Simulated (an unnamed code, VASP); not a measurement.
MgTe: results and run times by method

The system is a crystal of composition MgTe. A run at the G₀W₀@PBE level (2 atoms, 4×4×4 k mesh) took 5.3 s in the unnamed code, on one NVIDIA H100 GPU and 2 threads of an AMD EPYC 7R13 (Zen 3).

Cell: 2 atoms, space group Fm-3m, edges of 4.204 Å, angles of 60°, 26.26 Å³ per atom. Single points, run with the unnamed code. Settings: no spin polarisation.

Method       Basis                            k mesh  Gap (eV)  Pressure (GPa)  Wall time  Hardware                                            Notes
PBE          PAW with unfrozen cores, 240 eV  4×4×4   0.42      1.2             2.0 s      1 thread, Intel Xeon 6975P-C (Granite Rapids)       also forces, stress and fields on a grid
r²SCAN       PAW, 500 eV                      6×6×6   1.00      0.1             3.2 s      1 thread, Arm Neoverse V1                           also forces and stress
HF           PAW, 420 eV                      4×4×4   6.33      3.9             75 s       2 threads, Arm Neoverse V2                          also forces, stress and bands on a path
B3LYP        PAW, 420 eV                      4×4×4   1.54      2.0             80 s       2 threads, Arm Neoverse V1                          also forces, stress, bands on a path and fields on a grid
HSE06        PAW, 420 eV                      4×4×4   1.07      0.1             81 s       2 threads, Arm Neoverse V1                          also forces, stress and bands on a path
HSE06        PAW, 420 eV                      6×6×6   1.08      −0.3            22 s       1 × NVIDIA H100 + 2 threads, AMD EPYC 7R13 (Zen 3)  also forces, stress and bands on a path
PBE0         PAW, 420 eV                      4×4×4   1.75      0.1             2.4 min    2 threads, Intel Xeon Platinum 8375C (Ice Lake)     also forces, stress and bands on a path
G₀W₀@HSE06   PAW, 420 eV                      4×4×4   1.49      –               11 s       1 × NVIDIA H100 + 2 threads, AMD EPYC 7R13 (Zen 3)  156 empty bands; screening to 120 eV; contour deformation
G₀W₀@PBE     PAW, 420 eV                      4×4×4   1.28      –               5.3 s      1 × NVIDIA H100 + 2 threads, AMD EPYC 7R13 (Zen 3)  389 empty bands; screening to 220 eV; contour deformation
G₀W₀@PBEsol  PAW, 420 eV                      4×4×4   1.26      –               11 s       1 × NVIDIA H100 + 2 threads, AMD EPYC 7R13 (Zen 3)  389 empty bands; screening to 220 eV; contour deformation

No ratio to PBE is drawn for the higher levels, since the runs differ in hardware and settings. The 1.49 eV of G₀W₀@HSE06 is a quasiparticle gap; its starting point has 1.07 eV.

The starting cell is the same as above. Relaxations of cell and atoms, run with the unnamed code. Further output: fields on a grid. Settings: no spin polarisation.

Method  Basis        k mesh    Relaxed volume (Å³/atom)  Gap (eV)  Wall time  Hardware
PBE     PAW, 420 eV  10×10×10  26.67                     0.45      6.3 s      2 threads, Arm Neoverse V1
r²SCAN  PAW, 500 eV  8×8×8     26.34                     1.00      14 s       1 thread, Arm Neoverse V1
B3LYP   PAW, 420 eV  4×4×4     27.39                     1.50      27 s       2 threads, Arm Neoverse V1

No ratio to PBE is drawn for r²SCAN or B3LYP, since the runs differ in hardware or settings.

The cell is the same as at the start above. Single points, computed with VASP 6.6.1. Settings: no spin polarisation.

Method    Basis                       k mesh  Gap (eV)  Pressure (GPa)  Notes
PBE       PAW (Mg, Te), 520 eV        5×5×5   0.79      0.8             also fields on a grid
r²SCAN    PAW (Mg, Te), 520 eV        8×8×8   0.96      0.0             also fields on a grid
PBE0      PAW (Mg, Te), 520 eV        4×4×4   1.76      −0.3
G₀W₀@PBE  PAW (Mg_GW, Te_GW), 450 eV  4×4×4   1.20      –               123 bands; screening to 100 eV; PRECFOCK = Fast

The 1.20 eV of G₀W₀@PBE is a quasiparticle gap; its starting point has 0.39 eV.

Each step of the G₀W₀@PBE (VASP) run was launched with:
    mpirun -np 1 vasp_std > vasp.out

Times are wall-clock times, each measured once on a host shared with other jobs, which makes it rough. Other jobs may have used the GPU too. The unnamed code was a development build of December 2026, and later builds may differ in speed. Gaps are read on the k mesh, which can miss the band edges. Results belong to these settings; their convergence is not shown here.

Refining the calculation:

There is a warning in the output of one of the VASP runs behind these results (MgTe, GW on PBE, 4×4×4 mesh):

```
Automatic setting of frequency mesh for GW failed. Frequency mesh
properly not suitable for determining QP energies. Consider
increasing number of kpoints.
```

The frequency grid, with NOMEGA = 50 and OMEGAMAX left to VASP, is too coarse for a Kohn–Sham gap of 0.39 eV. The warning speaks of k-points, but it appears when OMEGAMAX/NOMEGA is more than about half the Kohn–Sham gap, and a denser frequency grid ends it on the same k mesh.

So the calculation was run again with these lines in the INCAR, all else as before:

```
NOMEGA = 176
OMEGAMAX = 30
```

The warning no longer appears. A third run, with NOMEGA = 272, tests whether that is enough.

|  | first run | second run | third run |
| --- | --- | --- | --- |
| quasiparticle gap (eV) | 1.20 | 1.18 | 1.18 |
| least direct quasiparticle gap (eV) | 3.13 | 3.11 | 3.10 |

Here the coarse grid did little harm: the three values of the gap lie within 0.02 eV, and those of the direct gap within 0.03 eV. That could only be known by checking. The k mesh, the bands and the response cutoff are unchanged, so this says nothing about their convergence.

All runs used VASP 6.6.1, the later ones in a build with local bug fixes that don't change this comparison.

One of the unnamed-code runs was launched with `dft run input.yaml --threads 1 --pin off --max-ram 3072MiB --backend cpu --events-out ev --progress --plain --runs-dir out`.
